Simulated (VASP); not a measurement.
Wanted: the native input for a VASP 6.6.1 run.

```
Task                   : dielectric tensor
Functional             : r2SCAN
Potentials or basis    : VASP PAW PBE potentials, release 64 (B, P)
Cutoff                 : 520 eV
k mesh                 : 8 × 8 × 8
Occupations            : gaussian, width 0.01 eV
Spin                   : no spin polarisation
Dipole correction      : no
Further INCAR settings : ALGO = Normal; EDIFF = 1e-08
```

The structure of BP lies in POSCAR:

```
BP
1.0
    0.0000000000      2.2456325122      2.2775840145
    2.2456325122      0.0000000000      2.2775840145
    2.2456325122      2.2456325122      0.0000000000
B P
1 1
Direct
    0.0000000000      0.0000000000      0.0000000000
    0.2500000000      0.2500000000      0.2500000000
```

This cell differs from its parent crystal: epitaxial xy strain -1.0%.

One way to write it, as run:

INCAR

```
SYSTEM = BP
  PREC = Accurate
  ENCUT = 520
  EDIFF = 1E-8
  ISMEAR = 0
  SIGMA = 0.01
  LREAL = .False.
  LASPH = .True.
  NELM = 80
  ALGO = Normal
  ISIF = 2
  LWAVE = .False.
  LCHARG = .False.
  METAGGA = R2SCAN
  LMIXTAU = .True.
  LCALCEPS = .True.
```

KPOINTS

```
Automatic mesh
0
Gamma
  8 8 8
  0 0 0
```

Potentials or basis: VASP PAW PBE potentials, release 64 (B, P).

Run with:

```console
$ cat potpaw_PBE.64/B/POTCAR potpaw_PBE.64/P/POTCAR > POTCAR
$ mpirun -np 1 vasp_std > vasp.out
```

It gave:

```yaml
Band_gap_on_the_k_mesh: 1.34 eV (least direct gap 3.59 eV)
Electronic_dielectric_tensor_diagonal: 8.56, 8.56, 8.77
Born_charges_mean_of_the_diagonal: B -0.50; P +0.50 e
```

Caveat: the cell differs from its parent crystal (epitaxial xy strain -1.0%).

Run time: 19 min on 1 thread of AMD EPYC 9R45 96-Core Processor (Zen 5), with other jobs on the host, peak memory 0.29 GiB.

Refining the calculation:

There is a warning in the output of the VASP run above:

```
One or more components of EFIELD_PEAD are too large for comfort. In
all probability, you are too near to the onset of Zener tunneling.
Possible SOLUTIONS:
) Choose a smaller electric field.
) Use a less dense grid of k-points.
```

The finite field is too strong for this gap and k mesh. Near the onset of Zener tunnelling the polarised state is no longer stable, and the response needn't be linear. A weaker field also needs a tight EDIFF, as the signal shrinks with it.

So the calculation was run again with this line in the INCAR, and nothing else changed:

```
EFIELD_PEAD = 0.002 0.002 0.002
```

The warning no longer appears.

|  | first run | second run |
| --- | --- | --- |
| electronic dielectric constant, mean of the diagonal | 8.63 | 8.56 |

Here the values hardly move, which could only be known by checking.

Both runs used VASP 6.6.1, the later one in a build with local bug fixes. The second took 7.5 min on one core of an Intel Xeon 6975P-C, on a shared host.
